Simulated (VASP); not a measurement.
Si:

```xyz
4
Lattice="2.7692 0.0000 0.0000 -1.3846 2.3982 0.0000 0.0000 0.0000 9.0441" Properties=species:S:1:pos:R:3 pbc="T T T"
Si    0.0000    0.0000    0.0000
Si    0.0000    0.0000    4.5221
Si    0.0000    1.5988    2.2610
Si    1.3846    0.7994    6.7831
```

- Program: VASP 6.6.1
- Task: relaxation of cell and atoms
- Functional: r2SCAN
- Potentials or basis: VASP PAW PBE potentials, release 64 (Si)
- Cutoff: 600 eV
- k mesh: 13 × 13 × 4
- Occupations: fermi-dirac, width 0.1 eV
- Spin: no spin polarisation

At the start: pressure -6.2 GPa; volume 15.02 Å³/atom.

Q: Where does the relaxation end?

A: Over 7 steps the energy falls by 26.8 meV/atom and the volume is 13.77 Å³/atom (-8.3 %); space group P6_3/mmc (No. 194, to 0.05 Å).

The path:
```tsv
step	energy change (eV)	largest force (eV/Å)	pressure (GPa)	volume (Å³)
1	0.0000	0.0000	-6.18	60.06
2	-0.1057	0.0000	-0.08	55.16
3	-0.1057	0.0000	0.06	55.06
4	-0.1069	0.0000	0.07	55.08
5	-0.1071	0.0000	0.07	55.08
6	-0.1070	0.0000	0.06	55.09
7	-0.1071	0.0000	0.06	55.09
```

Final structure:
```cif
data_structure
_symmetry_space_group_name_H-M 'P 1'
_symmetry_Int_Tables_number 1
_cell_length_a 2.6754
_cell_length_b 2.6754
_cell_length_c 8.8864
_cell_angle_alpha 90.000
_cell_angle_beta 90.000
_cell_angle_gamma 120.000
_cell_volume 55.09
loop_
_atom_site_label
_atom_site_type_symbol
_atom_site_fract_x
_atom_site_fract_y
_atom_site_fract_z
_atom_site_occupancy
Si1 Si 0.00000 0.00000 0.00000 1
Si2 Si 0.00000 0.00000 0.50000 1
Si3 Si 0.33333 0.66667 0.25000 1
Si4 Si 0.66667 0.33333 0.75000 1
```

Caveat: the PAW data sets were made with another functional, which shifts forces and pressure a little.

Time and hardware: the r2SCAN cell relaxation behind this (4 atoms in its input) took 8.4 min of wall time on one MPI rank of Intel Xeon Platinum 8259CL (Skylake/Cascade Lake). The command was `mpirun -np 1 vasp_std > vasp.out`. The host was shared, so the time is rough.

A second look at the settings:

There is a warning in the output of the VASP run above:

```
Your highest band is occupied at some k-points! Unless you are
performing a calculation for an insulator or semiconductor, without
unoccupied bands, you have included TOO FEW BANDS!! Please increase
the parameter NBANDS in file INCAR to ensure that the highest band
is unoccupied at all k-points. It is always recommended to include
a few unoccupied bands to accelerate the convergence of
molecular-dynamics runs (even for insulators or semiconductors),
since the presence of unoccupied bands improves wavefunction
prediction and helps to suppress 'band-crossings'.
```

With 12 bands the highest one wasn't always empty. A run without an empty band can't tell whether further states should be occupied, and if they should, its results are off.

So the calculation was run again with this line in the INCAR, all else as before:

```
NBANDS = 18
```

The warning no longer appears.

|  | first run | second run |
| --- | --- | --- |
| relaxed volume per atom (Å³) | 13.77 | 13.77 |
| relaxed length of the first cell vector (Å) | 2.675 | 2.676 |
| relaxed length of the third cell vector (Å) | 8.886 | 8.885 |

Here the values hardly move, which could only be known by checking.

Both runs used VASP 6.6.1, the later one in a build with local bug fixes. The second took 8.0 min on one core of an Intel Xeon Platinum 8375C, on a shared host.
